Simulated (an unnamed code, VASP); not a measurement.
## WS2 in two plane-wave programs

Aim: how closely do two programs agree when they are given the same cell, functional and k mesh? The cell is taken from a series of runs on this material, whose earlier steps may have relaxed, scaled, displaced or heated it; both programs get it as it stands.

Calculated with the unnamed code; plane waves, with VASP 6.6.1 beside it; PBEsol.

## 1. The starting structure

The cell holds 3 atoms: 1 W and 2 S. Cell: a = 3.144 Å, b = 3.074 Å, c = 29.504 Å, α = 90.0°, β = 90.0°, γ = 120.8°. Vacuum lies along c.

As a file:

```xyz
3
Lattice="3.1443 0.0000 0.0000 -1.5722 2.6414 0.0000 0.0000 0.0000 29.5040" Properties=species:S:1:pos:R:3
W     0.0000    0.0000   10.0000
S     0.0000    1.7815   11.6187
S     1.5722    0.8599    8.3813
```

## 2. VASP: zone-centre phonons, PBEsol

Second derivatives magnify differences that forces hide, and they need a tight electronic threshold.

Lines of VASP's logs that name or quote its potential files are left out.

The input, INCAR:

```
SYSTEM = WS2
PREC = Accurate
ENCUT = 600
EDIFF = 1E-08
NELM = 120
ISMEAR = 1
SIGMA = 0.2
LREAL = .FALSE.
ALGO = Normal
GGA = PS
NBANDS = 15
LASPH = .TRUE.
LORBIT = 11
LWAVE = .FALSE.
LCHARG = .FALSE.
ISIF = 2
LDIPOL = .TRUE.
IDIPOL = 3
DIPOL = 0.5 0.5 0.339
LVHAR = .TRUE.
IBRION = 8
GGA_COMPAT = .FALSE.
NELMDL = -8
KPAR = 2
```

The input, POSCAR:

```
WS2
1.0
    3.1443413190      0.0000000000      0.0000000000
   -1.5721706595      2.6413870767      0.0000000000
    0.0000000000      0.0000000000     29.5040000000
W S
1 2
Direct
    0.0000000000      0.0000000000      0.3389370933
    0.3372248724      0.6744497449      0.3938011311
    0.6627751276      0.3255502551      0.2840730555
```

The input, KPOINTS:

```
Automatic mesh
0
Gamma
15 15 1
0 0 0
```

Potentials, in the order of the species: W and S (PBE family, release 64).

The run is started by

```
mpirun -np 2 vasp_std
```

Numbers of over 12 decimals in the logs are rounded to 6 here.

The program printed:

```text
[banner, memory and clock lines left out]
running    2 mpi-ranks, on    1 nodes
 distrk:  each k-point on    1 cores,    2 groups
 distr:  one band on    1 cores,    1 groups

 POSCAR found type information on POSCAR W S
 POSCAR found :  2 types and       3 ions
|                                                                             |
|               ----> ADVICE to this user running VASP <----                  |
|                                                                             |
|     You enforced a specific xc type in the INCAR file but a different       |
|     [... a line on the potential file left out ...]
|     I HOPE YOU KNOW WHAT YOU ARE DOING!                                     |
|                                                                             |

 LDA part: xc-table for (Slater+PW92), standard interpolation
 POSCAR, INCAR and KPOINTS ok, starting setup
 FFT: planning ... GRIDC
 FFT: planning ... GRID_SOFT
 FFT: planning ... GRID
 WAVECAR not read
 entering main loop
       N       E                     dE             d eps       ncg     rms          rms(c)
DAV:   1     0.146206019718E+03    0.14621E+03   -0.62749E+03  1920   0.957E+02
DAV:   2    -0.740931258891E+01   -0.15362E+03   -0.14393E+03  3448   0.171E+02
DAV:   3    -0.253664079113E+02   -0.17957E+02   -0.17704E+02  2641   0.732E+01
DAV:   4    -0.257411625146E+02   -0.37475E+00   -0.37306E+00  2661   0.131E+01
DAV:   5    -0.257498192174E+02   -0.86567E-02   -0.86515E-02  2654   0.192E+00
DAV:   6    -0.257501735778E+02   -0.35436E-03   -0.35435E-03  2663   0.390E-01
DAV:   7    -0.257501878031E+02   -0.14225E-04   -0.14225E-04  2785   0.705E-02
DAV:   8    -0.257501883949E+02   -0.59179E-06   -0.59150E-06  2729   0.143E-02    0.285E+01
DAV:   9    -0.246755872273E+02    0.10746E+01   -0.34218E+00  2992   0.136E+01    0.127E+01
DAV:  10    -0.246265485503E+02    0.49039E-01   -0.25492E+00  2499   0.119E+01    0.697E+00
DAV:  11    -0.243734031754E+02    0.25315E+00   -0.48150E-01  2463   0.580E+00    0.102E+00
DAV:  12    -0.243753664962E+02   -0.19633E-02   -0.68432E-02  2649   0.175E+00    0.427E-01
DAV:  13    -0.243728499625E+02    0.25165E-02   -0.91574E-03  2564   0.726E-01    0.193E-01
DAV:  14    -0.243727868472E+02    0.63115E-04   -0.90757E-04  2578   0.229E-01    0.763E-02
[...]
DAV:  24    -0.243729885891E+02   -0.60143E-05   -0.21188E-07  2378   0.150E-03    0.813E-04
DAV:  25    -0.243729903629E+02   -0.17739E-05   -0.29632E-08  2307   0.601E-04    0.428E-04
DAV:  26    -0.243729919441E+02   -0.15812E-05   -0.31995E-08  2122   0.684E-04    0.311E-04
DAV:  27    -0.243729922002E+02   -0.25610E-06   -0.15855E-09  2264   0.225E-04    0.238E-04
DAV:  28    -0.243729923609E+02   -0.16072E-06   -0.56651E-10  1858   0.136E-04    0.139E-04
DAV:  29    -0.243729923896E+02   -0.28661E-07    0.58980E-10  2073   0.628E-05    0.635E-05
DAV:  30    -0.243729924200E+02   -0.30373E-07    0.49593E-10  1681   0.947E-05    0.305E-05
DAV:  31    -0.243729924235E+02   -0.35088E-08    0.70362E-10  1737   0.411E-05
   1 F= -.24372992E+02 E0= -.24372759E+02  d E =-.700043E-03
 Linear response reoptimize wavefunctions to high precision
DAV:   1    -0.243729924234E+02    0.32514E-10    0.74841E-10  1814   0.205E-05
 Linear response DOF=           6
 Linear response progress:
  Degree of freedom:   1/  6
       N       E                     dE             d eps       ncg     rms          rms(c)
RMM:   1    -0.112235490715E+00   -0.11224E+00   -0.97049E-02  3610   0.182E+00
RMM:   2    -0.109128218531E+00    0.31073E-02   -0.34382E-03  3077   0.381E-01    0.133E-01
RMM:   3    -0.108699251899E+00    0.42897E-03   -0.29137E-04  3124   0.934E-02    0.753E-02
RMM:   4    -0.108585807117E+00    0.11344E-03   -0.27467E-04  3067   0.100E-01    0.109E-02
RMM:   5    -0.108604202665E+00   -0.18396E-04   -0.45313E-06  3376   0.146E-02    0.335E-03
RMM:   6    -0.108611116249E+00   -0.69136E-05   -0.30926E-07  3341   0.324E-03    0.106E-03
RMM:   7    -0.108612042630E+00   -0.92638E-06   -0.29168E-08  3421   0.108E-03    0.439E-04
[...]
RMM:   1    -0.112454426959E+00   -0.11245E+00   -0.95278E-02  3589   0.183E+00
RMM:   2    -0.109513236760E+00    0.29412E-02   -0.34152E-03  3074   0.383E-01    0.135E-01
RMM:   3    -0.109016898532E+00    0.49634E-03   -0.32565E-04  3120   0.984E-02    0.766E-02
RMM:   4    -0.108856534103E+00    0.16036E-03   -0.30637E-04  3141   0.105E-01    0.127E-02
RMM:   5    -0.108868291797E+00   -0.11758E-04   -0.79833E-06  3449   0.166E-02    0.791E-03
RMM:   6    -0.108883333627E+00   -0.15042E-04   -0.12962E-06  3312   0.631E-03    0.111E-03
RMM:   7    -0.108884374145E+00   -0.10405E-05   -0.39097E-08  3458   0.141E-03    0.524E-04
RMM:   8    -0.108884098344E+00    0.27580E-06   -0.26017E-08  3445   0.620E-04    0.195E-04
RMM:   9    -0.108883801856E+00    0.29649E-06   -0.70222E-09  3490   0.252E-04    0.738E-05
RMM:  10    -0.108883627806E+00    0.17405E-06   -0.48299E-09  3464   0.996E-05    0.323E-05
RMM:  11    -0.108883513976E+00    0.11383E-06   -0.92584E-09  3463   0.447E-05    0.639E-06
RMM:  12    -0.108883527240E+00   -0.13264E-07   -0.84226E-09  3631   0.157E-05    0.382E-06
RMM:  13    -0.108883541345E+00   -0.14105E-07   -0.20577E-09  3512   0.121E-05    0.182E-06
[...]
RMM:  14    -0.150114314089E+00    0.24851E-05   -0.25290E-07  3756   0.794E-04    0.186E-04
[...]
RMM:  19    -0.150110072291E+00    0.26171E-07   -0.23296E-08  3606   0.198E-05    0.739E-06
RMM:  20    -0.150110044232E+00    0.28060E-07   -0.11453E-08  3533   0.221E-05    0.381E-06
RMM:  21    -0.150110071780E+00   -0.27548E-07   -0.75924E-09  3382   0.739E-06    0.253E-06
RMM:  22    -0.150110175212E+00   -0.10343E-06   -0.19000E-09  3492   0.939E-06    0.277E-06
RMM:  23    -0.150110200766E+00   -0.25554E-07   -0.66149E-09  3117   0.490E-06    0.159E-06
RMM:  24    -0.150110263777E+00   -0.63010E-07   -0.53610E-10  3583   0.671E-06    0.946E-07
RMM:  25    -0.150110275363E+00   -0.11587E-07   -0.31516E-09  2782   0.402E-06    0.780E-07
RMM:  26    -0.150110279588E+00   -0.42243E-08   -0.19515E-09  2924   0.407E-06    0.975E-08
 first order change of Fermi-energy   0.15439E+00
 force on displaced ion       1 direction 3 :  -0.000  -0.597 -22.130
 Linear response progress:
  Degree of freedom:   4/  6
       N       E                     dE             d eps       ncg     rms          rms(c)
RMM:   1    -0.921615368985E-01   -0.92162E-01    0.22222E-03  8105   0.206E+00
RMM:   2    -0.913859176062E-01    0.77562E-03   -0.22900E-03  5567   0.379E-01    0.123E-01
RMM:   3    -0.916303727217E-01   -0.24446E-03   -0.15162E-04  5501   0.734E-02    0.697E-02
RMM:   4    -0.919430524699E-01   -0.31268E-03   -0.89709E-05  5714   0.501E-02    0.132E-02
RMM:   5    -0.918843409755E-01    0.58711E-04   -0.46155E-06  6062   0.123E-02    0.474E-03
RMM:   6    -0.918663535983E-01    0.17987E-04   -0.26128E-07  6111   0.334E-03    0.257E-03
RMM:   7    -0.918727172971E-01   -0.63637E-05    0.30200E-08  6113   0.104E-03    0.119E-03
RMM:   8    -0.918754950561E-01   -0.27778E-05    0.52479E-08  6080   0.601E-04    0.337E-04
RMM:   9    -0.918751254930E-01    0.36956E-06    0.14917E-08  6348   0.132E-04    0.181E-04
RMM:  10    -0.918747683010E-01    0.35719E-06   -0.76465E-09  6119   0.558E-05    0.416E-05
RMM:  11    -0.918746865228E-01    0.81778E-07   -0.16088E-08  6434   0.228E-05    0.632E-06
RMM:  12    -0.918746739025E-01    0.12620E-07   -0.79832E-09  6372   0.757E-06    0.336E-06
RMM:  13    -0.918746490902E-01    0.24812E-07   -0.80139E-09  6197   0.643E-06    0.138E-06
RMM:  14    -0.918746450290E-01    0.40613E-08   -0.89976E-09  5138   0.355E-06    0.717E-07
 first order change of Fermi-energy  -0.48181E-03
 force on displaced ion       2 direction 1 :  -6.911   0.009  -0.005
 Linear response progress:
  Degree of freedom:   5/  6
       N       E                     dE             d eps       ncg     rms          rms(c)
RMM:   1    -0.910820400577E-01   -0.91082E-01   -0.30708E-03  4572   0.205E+00
RMM:   2    -0.900413878281E-01    0.10407E-02   -0.22320E-03  3148   0.372E-01    0.118E-01
RMM:   3    -0.902807769616E-01   -0.23939E-03   -0.13871E-04  3128   0.708E-02    0.676E-02
[... 3 lines left out ...]
RMM:   7    -0.905103581660E-01    0.48046E-06   -0.41542E-08  3471   0.130E-03    0.172E-03
RMM:   8    -0.905173488037E-01   -0.69906E-05   -0.55620E-08  3302   0.882E-04    0.751E-04
RMM:   9    -0.905196925762E-01   -0.23438E-05    0.15815E-08  3462   0.488E-04    0.219E-04
RMM:  10    -0.905195050870E-01    0.18749E-06    0.16348E-08  3523   0.100E-04    0.174E-04
RMM:  11    -0.905190263699E-01    0.47872E-06    0.12409E-08  3487   0.499E-05    0.599E-05
RMM:  12    -0.905188424399E-01    0.18393E-06   -0.22498E-08  3538   0.343E-05    0.161E-05
RMM:  13    -0.905188112047E-01    0.31235E-07   -0.23975E-08  3700   0.122E-05    0.779E-06
RMM:  14    -0.905187872385E-01    0.23966E-07   -0.27854E-08  3540   0.680E-06    0.310E-06
RMM:  15    -0.905187849937E-01    0.22448E-08   -0.29108E-08  3266   0.472E-06    0.980E-07
 first order change of Fermi-energy  -0.46897E-01
 force on displaced ion       2 direction 2 :   0.000  -7.357  -0.308
 Linear response progress:
  Degree of freedom:   6/  6
       N       E                     dE             d eps       ncg     rms          rms(c)
RMM:   1    -0.220717667410E+00   -0.22072E+00   -0.28848E-01  5626   0.262E+00
RMM:   2    -0.158174379522E+00    0.62543E-01   -0.24179E-02  3327   0.898E-01    0.424E-01
RMM:   3    -0.152758827066E+00    0.54156E-02   -0.20649E-02  3526   0.523E-01    0.325E-01
RMM:   4    -0.150659415595E+00    0.20994E-02   -0.21274E-03  3145   0.221E-01    0.178E-01
RMM:   5    -0.150905518244E+00   -0.24610E-03   -0.25198E-04  3187   0.826E-02    0.544E-02
RMM:   6    -0.151148502875E+00   -0.24298E-03   -0.22088E-05  3387   0.227E-02    0.149E-02
RMM:   7    -0.151173284603E+00   -0.24782E-04   -0.69564E-06  3336   0.128E-02    0.913E-03
RMM:   8    -0.151243743655E+00   -0.70459E-04   -0.15044E-06  3330   0.618E-03    0.236E-03
RMM:   9    -0.151299848484E+00   -0.56105E-04   -0.14322E-06  3358   0.448E-03    0.179E-03
RMM:  10    -0.151357600381E+00   -0.57752E-04   -0.15750E-06  3433   0.429E-03    0.117E-03
RMM:  11    -0.151388350413E+00   -0.30750E-04   -0.12488E-06  3571   0.301E-03    0.418E-04
RMM:  12    -0.151388599485E+00   -0.24907E-06   -0.97782E-07  3552   0.886E-04    0.297E-04
RMM:  13    -0.151393926278E+00   -0.53268E-05   -0.21983E-06  3630   0.144E-03    0.180E-04
RMM:  14    -0.151391589244E+00    0.23370E-05   -0.12653E-06  3729   0.688E-04    0.969E-05
[...]
RMM:  19    -0.151385730525E+00    0.14658E-06   -0.11844E-08  3471   0.248E-05    0.417E-06
RMM:  20    -0.151385717978E+00    0.12547E-07   -0.72931E-09  3421   0.142E-05    0.152E-06
RMM:  21    -0.151385827248E+00   -0.10927E-06   -0.51723E-09  3173   0.866E-06    0.211E-06
RMM:  22    -0.151385912308E+00   -0.85060E-07   -0.75876E-10  3225   0.569E-06    0.133E-06
RMM:  23    -0.151386044343E+00   -0.13204E-06   -0.71463E-09  3139   0.554E-06    0.767E-07
RMM:  24    -0.151386073472E+00   -0.29129E-07   -0.67501E-09  2891   0.467E-06    0.330E-07
RMM:  25    -0.151386083944E+00   -0.10472E-07   -0.28756E-09  2914   0.433E-06    0.202E-07
RMM:  26    -0.151386085235E+00   -0.12905E-08   -0.27435E-09  2395   0.403E-06    0.622E-08
 first order change of Fermi-energy  -0.51886E+00
 force on displaced ion       2 direction 3 :  -0.000  -0.285 -17.152
 Linear response finished
```

Parts of OUTCAR (step 2):

```text
ion  position               nearest neighbor table
   1  0.000  0.000  0.339-   3 2.41   2 2.41   3 2.41   2 2.41   3 2.41   2 2.41
   2  0.337  0.674  0.394-   1 2.41   1 2.41   1 2.41
   3  0.663  0.326  0.284-   1 2.41   1 2.41   1 2.41

  LATTYP: Found a base centered orthorhombic cell.
 ALAT       =     3.1443413190
 B/A-ratio  =     1.6800892834
 C/A-ratio  =     9.3832052588

 Subroutine GETGRP returns: Found  4 space group operations
 (whereof  2 operations were pure point group operations)

The static configuration has the point symmetry C_1h.
 The point group associated with its full space group is C_2h.

 Found     64 irreducible k-points:

   k-points           NKPTS =     64   k-points in BZ     NKDIM =     64   number of bands    NBANDS=     15

   dimension x,y,z NGX =    28 NGY =   28 NGZ =  240
   dimension x,y,z NGXF=    56 NGYF=   56 NGZF=  480

   ENCUT  =  600.0 eV  44.10 Ry    6.64 a.u.   6.28  6.14 58.93*2*pi/ulx,y,z

   NELECT =      18.0000    total number of electrons

 k-points in reciprocal lattice and weights: Automatic mesh
   0.00000000  0.00000000  0.00000000       0.004
   0.06666667  0.00000000  0.00000000       0.018
   0.13333333  0.00000000  0.00000000       0.018
   0.20000000  0.00000000  0.00000000       0.018
   0.26666667  0.00000000  0.00000000       0.018
   0.33333333  0.00000000  0.00000000       0.018
   0.40000000 -0.00000000  0.00000000       0.018
   0.46666667  0.00000000  0.00000000       0.018
   0.00000000  0.06666667  0.00000000       0.009
[...]
0.00000000  0.46666667  0.00000000       0.009
   0.06666667  0.46666667  0.00000000       0.009

 dipolmoment           0.000000      0.000000      0.000000 electrons x Angstroem

 average (electrostatic) potential at core
       1 -48.5759       2 -94.7168       3 -94.7168

  Total       -0.4215899      1.6524830     -0.0598725      0.0000000     -0.0064659      0.0000000
  in kB       -2.7565008     10.8045072     -0.3914668      0.0000000     -0.0422764      0.0000000
  external PRESSURE =       2.5521799 kB  Pullay stress =       0.0000000 kB

  energy-cutoff  :      600.00
  volume of cell :      245.04
      direct lattice vectors                 reciprocal lattice vectors
     3.144341319  0.000000000  0.000000000     0.318031632  0.189294483  0.000000000
    -1.572170660  2.641387077  0.000000000     0.000000000  0.378588965  0.000000000
     0.000000000  0.000000000 29.504000000     0.000000000  0.000000000  0.033893709

 POSITION                                       TOTAL-FORCE (eV/Angst)
 -----------------------------------------------------------------------------------
      0.00000      0.00000     10.00000         0.000000      0.000000      0.000000
     -0.00000      1.78148     11.61871         0.000000     -0.001993     -0.015974
      1.57217      0.85990      8.38129         0.000000      0.001993      0.015974
 -----------------------------------------------------------------------------------
    total drift:                               -0.000000     -0.000001      0.000018

 Eigenvectors and eigenvalues of the dynamical matrix
 ----------------------------------------------------

   1 f  =   12.732708 THz    80.001966 2PiTHz  424.717432 cm-1    52.658227 meV
             X         Y         Z           dx          dy          dz
      0.000000  0.000000 10.000000    -0.000000   -0.013571   -0.432939
     -0.000000  1.781483 11.618709    -0.000000    0.016288    0.637122
      1.572171  0.859904  8.381291     0.000000    0.016288    0.637122

   2 f  =   11.407471 THz    71.675257 2PiTHz  380.512289 cm-1    47.177490 meV
             X         Y         Z           dx          dy          dz
      0.000000  0.000000 10.000000    -0.000000    0.000000    0.000000
     -0.000000  1.781483 11.618709    -0.000000    0.028846    0.706518
      1.572171  0.859904  8.381291     0.000000   -0.028846   -0.706518

   3 f  =    8.348073 THz    52.452489 2PiTHz  278.461736 cm-1    34.524840 meV
             X         Y         Z           dx          dy          dz
      0.000000  0.000000 10.000000    -0.000000   -0.000000   -0.000000
     -0.000000  1.781483 11.618709     0.000000    0.706518   -0.028846
      1.572171  0.859904  8.381291    -0.000000   -0.706518    0.028846

   4 f  =    8.249063 THz    51.830392 2PiTHz  275.159126 cm-1    34.115368 meV
             X         Y         Z           dx          dy          dz
      0.000000  0.000000 10.000000     0.000000   -0.000000    0.000000
     -0.000000  1.781483 11.618709    -0.707107    0.000000   -0.000000
      1.572171  0.859904  8.381291     0.707107   -0.000000    0.000000

   5 f  =    7.553424 THz    47.459560 2PiTHz  251.955090 cm-1    31.238436 meV
             X         Y         Z           dx          dy          dz
      0.000000  0.000000 10.000000     0.000000    0.508240   -0.006275
     -0.000000  1.781483 11.618709    -0.000000   -0.608663    0.018841
      1.572171  0.859904  8.381291     0.000000   -0.608663    0.018841

   6 f  =    7.086285 THz    44.524439 2PiTHz  236.373010 cm-1    29.306505 meV
             X         Y         Z           dx          dy          dz
      0.000000  0.000000 10.000000    -0.507156    0.000000    0.000000
     -0.000000  1.781483 11.618709     0.609423   -0.000000    0.000000
      1.572171  0.859904  8.381291     0.609423   -0.000000    0.000000

   7 f/i=    0.000999 THz     0.006278 2PiTHz    0.033328 cm-1     0.004132 meV
             X         Y         Z           dx          dy          dz
      0.000000  0.000000 10.000000     0.000000    0.861104   -0.000249
     -0.000000  1.781483 11.618709     0.000000    0.359513   -0.000105
      1.572171  0.859904  8.381291     0.000000    0.359513   -0.000105

   8 f/i=    0.011403 THz     0.071648 2PiTHz    0.380368 cm-1     0.047160 meV
             X         Y         Z           dx          dy          dz
      0.000000  0.000000 10.000000     0.861854   -0.000000    0.000000
     -0.000000  1.781483 11.618709     0.358614   -0.000000    0.000000
      1.572171  0.859904  8.381291     0.358614   -0.000000    0.000000

   9 f/i=    1.093582 THz     6.871176 2PiTHz   36.477958 cm-1     4.522688 meV
             X         Y         Z           dx          dy          dz
      0.000000  0.000000 10.000000     0.000000    0.002743   -0.901401
     -0.000000  1.781483 11.618709     0.000000   -0.003685   -0.306138
      1.572171  0.859904  8.381291     0.000000   -0.003685   -0.306138

 ELASTIC MODULI CONTR FROM IONIC RELAXATION (kBar)
 Direction    XX          YY          ZZ          XY          YZ          ZX
 --------------------------------------------------------------------------------
 XX        -234.5557   -123.2376   -321.2514      0.0000    124.5760     -0.0000
 YY        -123.2376   -222.1035   -315.3227     -0.0000   -130.2018      0.0000
 ZZ        -321.2514   -315.3227   -576.4506     -0.0000    -11.5813      0.0000
 XY           0.0000     -0.0000     -0.0000    -56.3686     -0.0000    124.3240
 YZ         124.5760   -130.2018    -11.5813     -0.0000   -309.4442      0.0000
 ZX          -0.0000      0.0000      0.0000    124.3240      0.0000   -274.2033
 --------------------------------------------------------------------------------

 vacuum level on the upper side and lower side of the slab         2.480         2.480
```

This run has no spin polarisation, so a moment on W, if there is one, isn't seen. Energies printed during the response cycles are not total energies of the cell. The PAW data sets were made with PBE, which is usual practice but a small mismatch for other functionals. The data set W keeps the semicore shell frozen, which is cheaper and a little less accurate.

## A fault in the set-up: the dipole correction in a response run

The input of VASP's phonon run in step 2 combines linear response (IBRION = 8) with the dipole correction (LDIPOL). VASP doesn't warn of that, but in this version the combination can spoil the modes that move atoms along the normal. The modes show it: a free slab can be moved in any direction at no cost, so three of them must be zero, yet only two lie within 10 cm⁻¹ of zero.

The rerun leaves the dipole correction out. Changes to INCAR:

```diff
-LDIPOL = .TRUE.
-IDIPOL = 3
-DIPOL = 0.5 0.5 0.339
-LVHAR = .TRUE.
-KPAR = 2
+KPAR = 8
```

KPAR shares the k points among the ranks. The runs side by side:

| run | LDIPOL |
| --- | --- |
| first run | on |
| rerun | off |
| finite displacements | on |

The modes in cm⁻¹, with imaginary ones negative and each column sorted, so that a row need not be the same vibration throughout:

| no. | first run | rerun | finite displacements |
| --- | --- | --- | --- |
| 1 | -36.5 | -0.4 | -0.2 |
| 2 | -0.4 | -0.1 | 0.0 |
| 3 | 0.0 | 0.0 | 0.0 |
| 4 | 236.4 | 236.4 | 230.7 |
| 5 | 252.0 | 251.9 | 251.8 |
| 6 | 275.2 | 275.2 | 275.6 |
| 7 | 278.5 | 278.5 | 278.5 |
| 8 | 380.5 | 380.0 | 380.1 |
| 9 | 424.7 | 387.7 | 387.5 |

Finite displacements (IBRION = 6) are an independent check, and do work with the dipole correction. Row by row, the rerun and that check differ most at no. 4 (236.4 against 230.7 cm⁻¹). Where the two methods differ, the frequency stays in doubt. The first run was on 2 MPI ranks of Intel Xeon Platinum 8488C (Sapphire Rapids), shared host. The new runs used another build of VASP 6.6.1, on 8 MPI ranks of AMD EPYC (Zen 3) in a virtual machine, shared host.

Row by row, the first run and the rerun differ most at no. 1 (-36.5 against -0.4 cm⁻¹) and no. 9 (424.7 against 387.7 cm⁻¹). The new values replace the first ones. The other numbers above are still those of the first settings.

(Part 1 of 2 ends here.)

[Lines on the potential files, build, host, timing and source positions are cut from VASP's logs without a mark.]

[Logs are printed without paths, hosts, clocks, repeated set-up lines and the standing remarks that a program may print on its own settings, such as how far it seeks lower states.]

[Hosts, paths, dates, database ids (printed as entryN), source tags and the programs' standing remarks are cut or masked in the printed files.]

[VASP runs that did not converge can be left out without a line of their own.]
